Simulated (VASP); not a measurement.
Set up this calculation in VASP 6.6.1, as the native input.

- Task: single point
- Functional: LDA
- Potentials or basis: VASP PAW LDA potentials, release 64 (Sr_sv, Ca_sv)
- Cutoff: 520 eV
- k mesh: 5 × 5 × 1
- Occupations: fermi-dirac, width 0.15 eV
- Spin: no spin polarisation
- Dipole correction: yes
- Further INCAR settings: ALGO = Normal; EDIFF = 1e-06; NBANDS = 28

The structure of SrCa lies in POSCAR:

```
SrCa
1.0
    4.1347482800      0.0000000000      0.0000000000
   -2.0673741400      3.5807970600      0.0000000000
    0.0000000000      0.0000000000     16.1024865450
Sr Ca
2 2
Direct
    0.3333333333      0.6666666667      0.3954355433
    0.0000000000      1.0000000000      0.8136933702
    0.0000000000      0.0000000000      0.1863066298
    0.6666666667      0.3333333333      0.6045644567
```

These files were run (other wordings do the same):

INCAR

```
  PREC = Accurate
  ENCUT = 520
  EDIFF = 1E-6
  ISMEAR = -1
  SIGMA = 0.15
  LREAL = F
  LASPH = T
  NELM = 100
  ALGO = Normal
  ISIF = 2
  LWAVE = F
  LCHARG = F
  LDIPOL = T
  IDIPOL = 3
  DIPOL = 0.5 0.5 0.500
  GGA = CA
  NBANDS = 28
```

KPOINTS

```
Automatic mesh
0
Gamma
  5 5 1
```

Potentials or basis: VASP PAW LDA potentials, release 64 (Sr_sv, Ca_sv).

Run with:

```bash
$ cat potpaw_LDA.64/Sr_sv/POTCAR potpaw_LDA.64/Ca_sv/POTCAR > POTCAR
$ mpirun -np 1 vasp_std > vasp.out
```

It gave:

```yaml
Largest_force: 0.136 eV/Å
Band_gap_on_the_k_mesh: zero (band 20 reaches 0.85 eV, above the bottom of band 21 at 0.59 eV)
```

It took 57 s on 1 thread of Intel(R) Xeon(R) Platinum 8375C CPU @ 2.90GHz (Ice Lake), with other jobs on the host, peak memory 0.28 GiB.

Checking the settings:

There is a warning in the output of the VASP run above:

```
The minimum charge density times volume of the cell along the axis
of the dipole correction is larger 1E-1, which could mean that your
workfunction is not accurate as there is no field free region in
your cell. Please consider either increasing the size of your cell
along the dipole correction (vacuum dimension) or perhaps
increasing the precision of your calculation.
```

The vacuum is too thin. The density hasn't died away where the dipole correction puts its step in the potential, so the correction isn't reliable.

The run was repeated with 8 Å more vacuum around the slab, and nothing else changed.

The warning no longer appears.

|  | first run | second run |
| --- | --- | --- |
| dipole moment along the normal (e·Å) | -0.025 | -0.007 |
| energy per atom, σ → 0 (eV) | -1.7980 | -1.7763 |
| largest force on an atom (eV/Å) | 0.136 | 0.259 |

With the change the energy per atom rises by 0.0217 eV and the largest force rises by 0.123 eV/Å. As far as this setting goes, the second run's values are the better ones. The other settings are as before, and weren't tested.

Both runs used VASP 6.6.1, the later one in a build with local bug fixes that don't change this comparison. The second took 105 s on one core of an Intel Xeon Platinum 8375C, on a shared host.
